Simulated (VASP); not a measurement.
**BaTiO3: excitons from the Bethe-Salpeter equation**

What does the electron-hole attraction do to the spectrum of BaTiO3? The cell has space group Pm-3m. The start is a cell from a database of measured crystal structures.

Method: LDA, no spin polarisation; plane waves and PAW (Ba_sv_GW, Ti_sv_GW, O_GW), in the first sound run; inputs show where later runs differ, in VASP 6.6.1.

Report form: the programs' logs are mostly left out.

## (1) Starting point

Symmetry: Pm-3m, No. 221, cubic system. The conventional cell has a = 4.006 Å, b = 4.006 Å, c = 4.006 Å, α = 90.00°, β = 90.00°, γ = 90.00°. Nearest to Ba lie 12 O at 2.83 Å. Nearest to Ti lie 6 O at 2.00 Å. Nearest to O lie 2 Ti at 2.00 Å and 4 Ba at 2.83 Å. Farther neighbours and most contacts between anions are not listed.

As a file:

```xyz
5
Lattice="4.0060 0.0000 0.0000 0.0000 4.0060 0.0000 0.0000 0.0000 4.0060" Properties=species:S:1:pos:R:3 pbc="T T T"
Ba    2.0030    2.0030    2.0030
Ti    0.0000    0.0000    0.0000
O     2.0030    0.0000    0.0000
O     0.0000    2.0030    0.0000
O     0.0000    0.0000    2.0030
```

## (2) Ground state

The orbitals come from a self-consistent LDA run with a tight EDIFF and a narrow smearing. KPOINTS_OPT adds the bands along a path, which shows whether the mesh holds the band edges.

The input, INCAR:

```
SYSTEM = BaTiO3
PREC = Accurate
ENCUT = 440
EDIFF = 1E-08
NELM = 100
ISMEAR = 0
SIGMA = 0.01
LREAL = .FALSE.
ALGO = Normal
GGA = CA
NBANDS = 26
LASPH = .TRUE.
LORBIT = 11
LWAVE = .TRUE.
LCHARG = .FALSE.
KPAR = 8
```

The input, POSCAR:

```
BaTiO3
1.0
    4.0060000000      0.0000000000      0.0000000000
    0.0000000000      4.0060000000      0.0000000000
    0.0000000000      0.0000000000      4.0060000000
Ba Ti O
1 1 3
Direct
    0.5000000000      0.5000000000      0.5000000000
    0.0000000000      0.0000000000      0.0000000000
    0.5000000000      0.0000000000      0.0000000000
    0.0000000000      0.5000000000      0.0000000000
    0.0000000000      0.0000000000      0.5000000000
```

The input, KPOINTS:

```
Automatic mesh
0
Gamma
6 6 6
0 0 0
```

The input, KPOINTS_OPT:

```
Line mode
12
Line-mode
Reciprocal
  0.00000000   0.00000000   0.00000000 GAMMA
  0.00000000   0.50000000   0.00000000 X

  0.00000000   0.50000000   0.00000000 X
  0.50000000   0.50000000   0.00000000 M

  0.50000000   0.50000000   0.00000000 M
  0.00000000   0.00000000   0.00000000 GAMMA

  0.00000000   0.00000000   0.00000000 GAMMA
  0.50000000   0.50000000   0.50000000 R

  0.50000000   0.50000000   0.50000000 R
  0.00000000   0.50000000   0.00000000 X

  0.50000000   0.50000000   0.00000000 M
  0.50000000   0.50000000   0.50000000 R
```

Potentials, in the order of the species: Ba_sv_GW, Ti_sv_GW and O_GW (LDA family, release 64).

The run is started by

```bash
> mpirun -np 8 vasp_std
```

Run time: 32 s. Hardware: 8 MPI ranks of AMD EPYC 7R43, shared host; peak memory 1.4 GiB.

Numbers from this step:

| Property | Result |
| --- | --- |
| free energy (TOTEN) | -49.45 eV |
| Fermi energy | 5.233 eV |
| pressure | -11.93 GPa |
| least gap on mesh and path | 1.711 eV |
| least direct gap on mesh and path | 1.818 eV |

The highest empty bands on the path are converged less tightly, to about 0.1 eV. Electronic bands along the path, in eV, zero at the valence-band top; v1 is the highest filled band, c1 the lowest empty one:

| point | v4 | v3 | v2 | v1 | c1 | c2 | c3 | c4 |
| --- | --- | --- | --- | --- | --- | --- | --- | --- |
| Γ | -1.13 | -0.11 | -0.11 | -0.11 | 1.71 | 1.71 | 1.71 | 3.99 |
| 0.55 of the way | -1.61 | -1.32 | -0.48 | -0.48 | 1.78 | 2.81 | 2.81 | 3.99 |
| X | -1.84 | -1.84 | -0.68 | -0.68 | 1.84 | 3.49 | 3.49 | 3.99 |
| 0.45 of the way | -1.44 | -1.21 | -1.09 | -0.57 | 2.63 | 3.49 | 3.58 | 4.60 |
| M | -1.71 | -0.83 | -0.83 | -0.05 | 3.51 | 3.51 | 3.92 | 4.83 |
| 0.45 of the way | -1.49 | -1.04 | -0.99 | -0.42 | 2.77 | 2.90 | 3.17 | 4.60 |
| Γ | -1.13 | -0.11 | -0.11 | -0.11 | 1.71 | 1.71 | 1.71 | 3.99 |
| 0.45 of the way | -2.28 | -0.68 | -0.68 | -0.67 | 2.97 | 3.00 | 3.00 | 5.71 |
| R | -2.35 | 0.00 | 0.00 | 0.00 | 4.18 | 4.18 | 4.18 | 6.76 |
| 0.45 of the way | -2.23 | -0.81 | -0.51 | -0.40 | 3.41 | 3.76 | 3.78 | 6.15 |
| X | -1.84 | -1.84 | -0.68 | -0.68 | 1.84 | 3.49 | 3.49 | 3.99 |
| jump to M | -1.71 | -0.83 | -0.83 | -0.05 | 3.51 | 3.51 | 3.92 | 4.83 |
| 0.45 of the way | -2.47 | -0.57 | -0.57 | -0.03 | 3.77 | 3.77 | 4.03 | 6.07 |
| R | -2.35 | 0.00 | 0.00 | 0.00 | 4.18 | 4.18 | 4.18 | 6.76 |

Of the projections kept (Ba, Ti, O), the largest for each band there; the rest of the weight can lie on other orbitals:

```csv
point,v4,v3,v2,v1,c1,c2,c3,c4
Γ,O 0.96,O 0.94,O 0.94,O 0.94,Ti 0.96,Ti 0.96,Ti 0.96,Ti 0.95
X,O 0.71,O 0.71,O 0.94,O 0.94,Ti 0.99,Ti 0.79,Ti 0.79,Ti 0.95
M,O 0.88,O 0.87,O 0.87,O 0.98,Ti 0.81,Ti 0.81,Ti 0.85,Ti 0.88
Γ,O 0.96,O 0.94,O 0.94,O 0.94,Ti 0.96,Ti 0.96,Ti 0.96,Ti 0.95
R,O 0.58,O 0.98,O 0.98,O 0.98,Ti 0.81,Ti 0.81,Ti 0.81,Ba 0.82
X,O 0.71,O 0.71,O 0.94,O 0.94,Ti 0.99,Ti 0.79,Ti 0.79,Ti 0.95
```

The cell has a gap of 1.71 eV on mesh and path and a pressure of -11.9 GPa, which holds the misfit of the given cell and coordinates with this functional, and any error of cutoff, mesh and data sets. Spin-orbit coupling is left out, which can shift or reorder these edges.

## (3) Empty bands

The next step needs empty bands that the ground-state run didn't converge, so the Hamiltonian is diagonalised exactly for NBANDS bands, in a single step. LOPTICS writes the k-derivatives of the orbitals (WAVEDER), which give the long-wavelength limit of the screening.

The input, INCAR:

```
SYSTEM = BaTiO3
PREC = Accurate
ENCUT = 440
ISMEAR = 0
SIGMA = 0.01
LREAL = .FALSE.
GGA = CA
NBANDS = 152
LASPH = .TRUE.
ALGO = Exact
NELM = 1
LWAVE = .TRUE.
LCHARG = .FALSE.
LOPTICS = .TRUE.
NEDOS = 1000
CSHIFT = 0.1
```

POSCAR is that of step 2.

KPOINTS is that of step 2.

The run is started by

```bash
> mpirun -np 8 vasp_std
```

Elapsed: 36 s, on 8 MPI ranks; peak memory 1.9 GiB; 4.6 min of CPU time.

The gap is read at the computed k points alone, so it is an upper bound if they miss the band edges.

Numbers from this step:

* gap on the k-mesh: 1.711 eV
* least direct gap on the k-mesh: 1.818 eV

WAVECAR now holds 152 bands for 40 electrons. Its independent-particle dielectric tensor has xx, yy, zz = 7.1, 7.1, 7.1 on this mesh, which isn't tested for convergence in mesh or bands and lacks local fields.

## (4) G0W0

This step: G0W0 on LDA, no spin polarisation; plane waves and PAW (Ba_sv_GW, Ti_sv_GW, O_GW) (VASP 6.6.1).

G0W0 keeps orbitals and screening fixed and shifts each of the lowest NBANDSGW levels once. LWAVE keeps the quasiparticle levels in WAVECAR, and the W files hold the screened interaction for the next step.

The input, INCAR:

```
SYSTEM = BaTiO3
PREC = Accurate
ENCUT = 440
ISMEAR = 0
SIGMA = 0.01
LREAL = .FALSE.
GGA = CA
NBANDS = 152
LASPH = .TRUE.
ALGO = EVGW0
NELMGW = 1
ENCUTGW = 100
NOMEGA = 48
PRECFOCK = Fast
NBANDSGW = 32
LWAVE = .TRUE.
LCHARG = .FALSE.
```

POSCAR is that of step 3.

KPOINTS is that of step 3.

The run is started by

```bash
> mpirun -np 8 vasp_std
```

Wall time 16 min (8 MPI ranks); peak memory 3.6 GiB.

This step gave:

| Property | Result |
| --- | --- |
| quasiparticle gap on the mesh | 3.569 eV |
| smallest direct quasiparticle gap on the mesh | 3.652 eV |
| gap of the starting orbitals on the mesh | 1.711 eV |

GW takes the gap from 1.711 to 3.569 eV. Spin-orbit coupling is left out. The value holds for 152 bands, ENCUTGW = 100 eV and this mesh, and isn't shown to be converged in them. VASP warns that the automatic setting of its frequency mesh failed and advises more k points, so the value is in doubt.

## (5) BSE, Tamm-Dancoff

This step: BSE on G0W0 on LDA, no spin polarisation; plane waves and PAW (Ba_sv_GW, Ti_sv_GW, O_GW) (VASP 6.6.1).

The Bethe-Salpeter equation adds the screened attraction of electron and hole to the quasiparticle pairs; ANTIRES = 0 leaves out the coupling to antiresonant pairs.

The input, INCAR:

```
SYSTEM = BaTiO3
PREC = Accurate
ENCUT = 440
ISMEAR = 0
SIGMA = 0.01
LREAL = .FALSE.
GGA = CA
NBANDS = 152
LASPH = .TRUE.
ALGO = BSE
NBANDSO = 6
NBANDSV = 5
OMEGAMAX = 25
NEDOS = 1000
CSHIFT = 0.1
PRECFOCK = Fast
LWAVE = .FALSE.
LCHARG = .FALSE.
ENCUTGW = 100
ANTIRES = 0
```

POSCAR is that of step 4.

KPOINTS is that of step 4.

The run is started by

```bash
> mpirun -np 8 vasp_std
```

It took 2.4 min on 8 MPI ranks; peak memory 6.3 GiB.

Numbers from this step:

| Quantity | Value |
| --- | --- |
| lowest excitation | 3.359 eV |

The imaginary dielectric function has structure finer than the step of the table below, so its rows give means over 0.5 eV, whole bins alone (the curve runs from 0 to 25 eV). Peaks (eV: height): xx 3.55: 3.97, 3.93: 6.31, 4.75: 9.63, 6.01: 5.08, 6.43: 4.49, 7.13: 3.67, 7.88: 3.42; zz 3.55: 3.97, 3.93: 6.31, 4.75: 9.63, 6.01: 5.08, 6.43: 4.49, 7.13: 3.67, 7.88: 3.47.

From 6 filled and 5 empty bands alone, without any pair above OMEGAMAX = 25 eV, so strength is missing wherever others contribute; lines are broadened by CSHIFT, which also makes the tail under the first line. Imaginary dielectric function against photon energy; means over each step:

```csv
photon energy (eV),xx,zz
0.5,0.0130,0.0130
1.0,0.0282,0.0282
1.5,0.0492,0.0493
2.0,0.0845,0.0845
2.5,0.163,0.163
3.0,0.609,0.609
3.5,3.17,3.17
4.0,4.49,4.49
4.5,7.40,7.40
5.0,7.55,7.55
5.5,4.63,4.64
6.0,3.94,3.94
6.5,3.56,3.56
7.0,2.58,2.58
7.5,1.58,1.64
8.0,2.41,2.44
8.5,1.40,1.39
9.0,1.46,1.46
9.5,1.02,1.03
10.0,0.526,0.566
10.5,0.288,0.292
11.0,0.224,0.222
11.5,0.137,0.136
12.0,0.0495,0.0495
12.5,0.0242,0.0243
13.0,0.0177,0.0178
13.5,0.0142,0.0143
14.0,0.0118,0.0118
14.5,0.00993,0.00998
15.0,0.00853,0.00855
15.5,0.00741,0.00744
16.0,0.00646,0.00654
16.5,0.00573,0.00575
17.0,0.00508,0.00513
17.5,0.00456,0.00458
18.0,0.00410,0.00411
18.5,0.00370,0.00371
19.0,0.00335,0.00337
19.5,0.00305,0.00307
20.0,0.00279,0.00280
20.5,0.00255,0.00256
21.0,0.00235,0.00235
21.5,0.00216,0.00217
22.0,0.00199,0.00202
22.5,0.00185,0.00185
23.0,0.00172,0.00173
23.5,0.00159,0.00161
24.0,0.00149,0.00149
24.5,0.00139,0.00140
```

Some of the lowest 40 states alone, with states under 2.5 meV apart joined, scaled to the strongest line shown. Exciton lines, with heights relative to the strongest:

```
position (eV)  lines merged  oscillator strength
        3.360             6                   47
        3.371             3                  0.0
        3.586             3                  0.0
        3.588             3                   56
        3.612             6                  0.0
        3.944             2                  0.0
        3.948             3                  0.0
        3.956             4                  100
```

The lowest excitation lies at 3.359 eV, -293 meV against the direct gap of these orbitals, a distance that this coarse mesh makes far too large. Peak heights aren't converged with the mesh, least of all at the onset.

## (6) Without the electron-hole attraction

This step: BSE on G0W0 on LDA, without the electron-hole attraction, no spin polarisation; plane waves and PAW (Ba_sv_GW, Ti_sv_GW, O_GW) (VASP 6.6.1).

LADDER = .FALSE. removes the attraction and keeps the local fields, which shows what the attraction does.

Changes to INCAR since step 5:

```diff
@@ -20 +20,2 @@
 ANTIRES = 0
+LADDER = .FALSE.
```

POSCAR is that of step 5.

KPOINTS is that of step 5.

The run is started by

```bash
> mpirun -np 8 vasp_std
```

The job ended after 86 s (8 MPI ranks; peak memory 4.9 GiB).

Numbers from this step:

* lowest excitation: 3.652 eV

The imaginary dielectric function has structure finer than the step of the table below, so its rows give means over 1 eV, whole bins alone (the curve runs from 0 to 25 eV). Peaks (eV: height): xx 5.4: 7.66, 6.2: 8.32, 7.4: 4.39, 8.3: 3.14, 9.8: 2.74; zz 5.4: 7.66, 6.2: 8.32, 7.4: 4.40, 8.3: 3.16, 9.8: 2.74.

From 6 filled and 5 empty bands alone, without any pair above OMEGAMAX = 25 eV, so strength is missing wherever others contribute; lines are broadened by CSHIFT, which also makes the tail under the first line. Imaginary dielectric function against photon energy; means over each step:

```
photon energy (eV)       xx       zz
                 1   0.0159   0.0159
                 2   0.0418   0.0419
                 3    0.149    0.149
                 4     1.60     1.60
                 5     4.50     4.50
                 6     6.70     6.70
                 7     3.78     3.78
                 8     2.62     2.66
                 9     1.93     1.93
                10     1.78     1.80
                11    0.459    0.466
                12    0.148    0.148
                13   0.0292   0.0294
                14   0.0171   0.0172
                15   0.0118   0.0119
                16  0.00874  0.00877
                17  0.00669  0.00675
                18  0.00530  0.00534
                19  0.00428  0.00432
                20  0.00353  0.00355
                21  0.00295  0.00296
                22  0.00250  0.00250
                23  0.00213  0.00213
                24  0.00183  0.00185
```

The lowest excitation lies at 3.652 eV, +293 meV against the Tamm-Dancoff singlet. Peak heights aren't converged with the mesh, least of all at the onset.

## (7) Independent quasiparticles

This step: BSE on G0W0 on LDA, independent quasiparticles, no spin polarisation; plane waves and PAW (Ba_sv_GW, Ti_sv_GW, O_GW) (VASP 6.6.1).

With LADDER and LHARTREE off the pairs don't interact at all, so the lowest line must equal the direct gap.

Changes to INCAR since step 6:

```diff
@@ -21 +21,2 @@
 LADDER = .FALSE.
+LHARTREE = .FALSE.
```

POSCAR is that of step 6.

KPOINTS is that of step 6.

The run is started by

```bash
> mpirun -np 8 vasp_std
```

Run time: 43 s. Hardware: 8 MPI ranks; peak memory 4.9 GiB; 5.6 min of CPU time.

Numbers from this step:

```yaml
lowest_excitation: 3.651 eV
```

The imaginary dielectric function has structure finer than the step of the table below, so its rows give means over 1 eV, whole bins alone (the curve runs from 0 to 25 eV). Peaks (eV: height): xx 3.9: 2.16, 5.4: 8.13, 6.2: 8.05, 7.4: 4.32, 8.2: 3.03, 9.8: 2.60; zz 3.9: 2.16, 5.4: 8.13, 6.2: 8.05, 7.4: 4.32, 8.2: 3.06, 9.8: 2.60.

From 6 filled and 5 empty bands alone, without any pair above OMEGAMAX = 25 eV, so strength is missing wherever others contribute; lines are broadened by CSHIFT, which also makes the tail under the first line. The imaginary dielectric function by photon energy; means over each step:

```csv
photon energy (eV),xx,zz
1,0.0165,0.0166
2,0.0437,0.0438
3,0.158,0.158
4,1.72,1.72
5,4.93,4.93
6,6.70,6.70
7,3.52,3.52
8,2.50,2.54
9,1.88,1.89
10,1.67,1.69
11,0.435,0.442
12,0.146,0.146
13,0.0285,0.0286
14,0.0167,0.0168
15,0.0116,0.0116
16,0.00855,0.00857
17,0.00657,0.00660
18,0.00520,0.00523
19,0.00421,0.00423
20,0.00347,0.00348
21,0.00289,0.00291
22,0.00245,0.00246
23,0.00209,0.00211
24,0.00180,0.00182
```

The lowest excitation lies at 3.651 eV, +293 meV against the Tamm-Dancoff singlet. Peak heights aren't converged with the mesh, least of all at the onset.

## (8) Summary

This step: BSE on G0W0 on LDA; plane waves and PAW (VASP 6.6.1).

No new run; the numbers come from the runs before.

Cost is wall time times ranks on a shared host, for this step alone, without the steps before it. Excitations by level:

| level | first excitation (eV) | cost (core minutes) |
| --- | --- | --- |
| BSE, Tamm-Dancoff | 3.359 | 18.8 |
| without the electron-hole attraction | 3.652 | 11.47 |
| independent quasiparticles | 3.651 | 5.73 |

## (9) Outcome

| Property | Result |
| --- | --- |
| BSE, Tamm-Dancoff | lowest vertical excitation 3.359 eV; direct gap 3.652 eV |
| without the electron-hole attraction | lowest vertical excitation 3.652 eV; direct gap 3.652 eV |
| independent quasiparticles | lowest vertical excitation 3.651 eV; direct gap 3.652 eV |

In words: The Bethe-Salpeter equation puts the lowest vertical singlet excitation at 3.359 eV, 0.29 eV below the direct gap of 3.652 eV; the states within 10 meV of it carry 47 % of the strength of the strongest such group among the lowest 40 states. The attraction moves the centre of weight of eps2 xx over the computed range by -0.99 eV against the run without the attraction, a shift that holds the same mesh error. The binding energy was not obtained: in a well-screened crystal the exciton spreads over many cells, and on this mesh its distance from the gap is set by the mesh and is far too large. On such a mesh the heights of single peaks aren't converged either. Bands, response cutoff and mesh of the GW step weren't tested in this session. Only vertical pairs enter; the least gap on the mesh is indirect, 3.569 eV, and its phonon-assisted absorption is absent. Only the bands set by NBANDSO and NBANDSV form pairs, and any pair above OMEGAMAX = 25 eV is dropped, so the spectrum is that of this window; the window can cut degenerate bands. VASP warned in the GW step that its automatic frequency mesh may not suit quasiparticle energies. Spin-orbit coupling is left out; with Ba in the cell it can split or shift band edges, by an amount that depends on which atoms form them and isn't tested here. The given cell is kept, although it stands at -11.9 GPa at LDA and ENCUT = 440 eV, which holds the mismatch of the given cell with this functional and any basis-set error. Not tabulated here, as repeats of values shown or as unfit to read for their mesh, reference level or band range: eps2 curves (empty bands); eps1 curves and static values (BSE, empty bands, independent quasiparticles, without the electron-hole attraction); exciton binding energies (BSE); line lists of runs without attraction (independent quasiparticles, without the electron-hole attraction).

## Rerun on a finer frequency grid

Before these numbers are used, one warning in the log of the run of step 4 needs an answer:

```text
 -----------------------------------------------------------------------------
|                                                                             |
|           W    W    AA    RRRRR   N    N  II  N    N   GGGG   !!!           |
|           W    W   A  A   R    R  NN   N  II  NN   N  G    G  !!!           |
|           W    W  A    A  R    R  N N  N  II  N N  N  G       !!!           |
|           W WW W  AAAAAA  RRRRR   N  N N  II  N  N N  G  GGG   !            |
|           WW  WW  A    A  R   R   N   NN  II  N   NN  G    G                |
|           W    W  A    A  R    R  N    N  II  N    N   GGGG   !!!           |
|                                                                             |
|     Automatic setting of frequency mesh for GW failed. Frequency mesh       |
|     properly not suitable for determining QP energies. Consider             |
|     increasing number of kpoints.                                           |
|                                                                             |
 -----------------------------------------------------------------------------
```

With NOMEGA = 48 and the range left to VASP, the grid reaches 258 eV, and near 10 eV its points lie 0.70 eV apart. Its first step, 0.83 eV, is too large beside a starting gap of 1.71 eV. The warning suggests more k points, but the grid itself can be refined on the same mesh. A coarse grid also brings a wide broadening, because the default CSHIFT goes as OMEGAMAX/NOMEGA, and that shifts the quasiparticle levels.

The cure is more frequencies, with the end of the grid's dense part (OMEGAMAX) set by hand. CSHIFT is fixed as well, or the broadening would change with every grid. After a fresh ground state and empty bands, the GW step runs with these changes:

```diff
-NOMEGA = 48
+NOMEGA = 384
+KPAR = 2
+MAXMEM = 1400
+OMEGAMAX = 30
+CSHIFT = 0.2
```

MAXMEM only caps each rank's memory and KPAR shares the k points among the ranks. All runs of the test:

| run | NOMEGA | OMEGAMAX (eV) | CSHIFT (eV) | spacing near 10 eV (eV) | grid warning | gap (eV) | wall time |
| --- | --- | --- | --- | --- | --- | --- | --- |
| first run | 48 | default | default | 0.70 | yes | 3.569 | 16 min |
| the same again | 48 | default | default | 0.70 | yes | 3.570 | 8.2 min |
| test | 192 | 30 | 0.4 | 0.30 | no | 3.349 | 6.9 min |
| test | 192 | 30 | 0.2 | 0.30 | no | 3.322 | 7.5 min |
| rerun | 384 | 30 | 0.2 | 0.15 | no | 3.327 | 7.1 min |

Doubling the grid from 192 to 384 points moves the gap by 5 meV, and the warning is gone. Halving the broadening from 0.4 to 0.2 eV moves it by 27 meV. The rerun is thus converged in the frequency integration to about 0.03 eV. The first run was on 8 MPI ranks of AMD EPYC 7R43 (Zen 3), shared host. The new runs used another build of VASP 6.6.1, on 16 MPI ranks of AMD EPYC (Zen 4) in a virtual machine, shared host.

The Bethe-Salpeter steps read the quasiparticle levels and the screening, so they were run again on the new ones:

| step | lowest excitation, first (eV) | rerun (eV) | below the direct gap, first (eV) | below it, rerun (eV) | wall time |
| --- | --- | --- | --- | --- | --- |
| BSE, Tamm-Dancoff | 3.359 | 3.139 | 0.293 | 0.278 | 2.4 min → 2.1 min |
| without the electron-hole attraction | 3.652 | 3.416 | 0.000 | 0.000 | 86 s → 94 s |
| independent quasiparticles | 3.651 | 3.416 | 0.000 | 0.000 | 43 s → 47 s |

The quasiparticle gap on this mesh is 3.33 eV, not 3.57 eV: the first grid put it 0.24 eV (7 %) too high. The GW correction to the starting gap is +1.62 eV in place of +1.86 eV. The smallest direct gap goes from 3.65 to 3.42 eV. Anything else that rests on VASP's first quasiparticle levels still carries the first grid's error. The reruns keep the bands, response cutoff and k mesh of the first, so they say nothing about convergence in those.

[Lines on the potential files, build, host, timing and source positions are cut from VASP's logs without a mark.]

[Logs are printed without paths, hosts, clocks, repeated set-up lines and the standing remarks that a program may print on its own settings, such as how far it seeks lower states.]

[Hosts, paths, dates, database ids (printed as entryN), source tags and the programs' standing remarks are cut or masked in the printed files.]

[Pressures printed for these runs are not shown converged in the cutoff: they can be off by several GPa and have the wrong sign.]
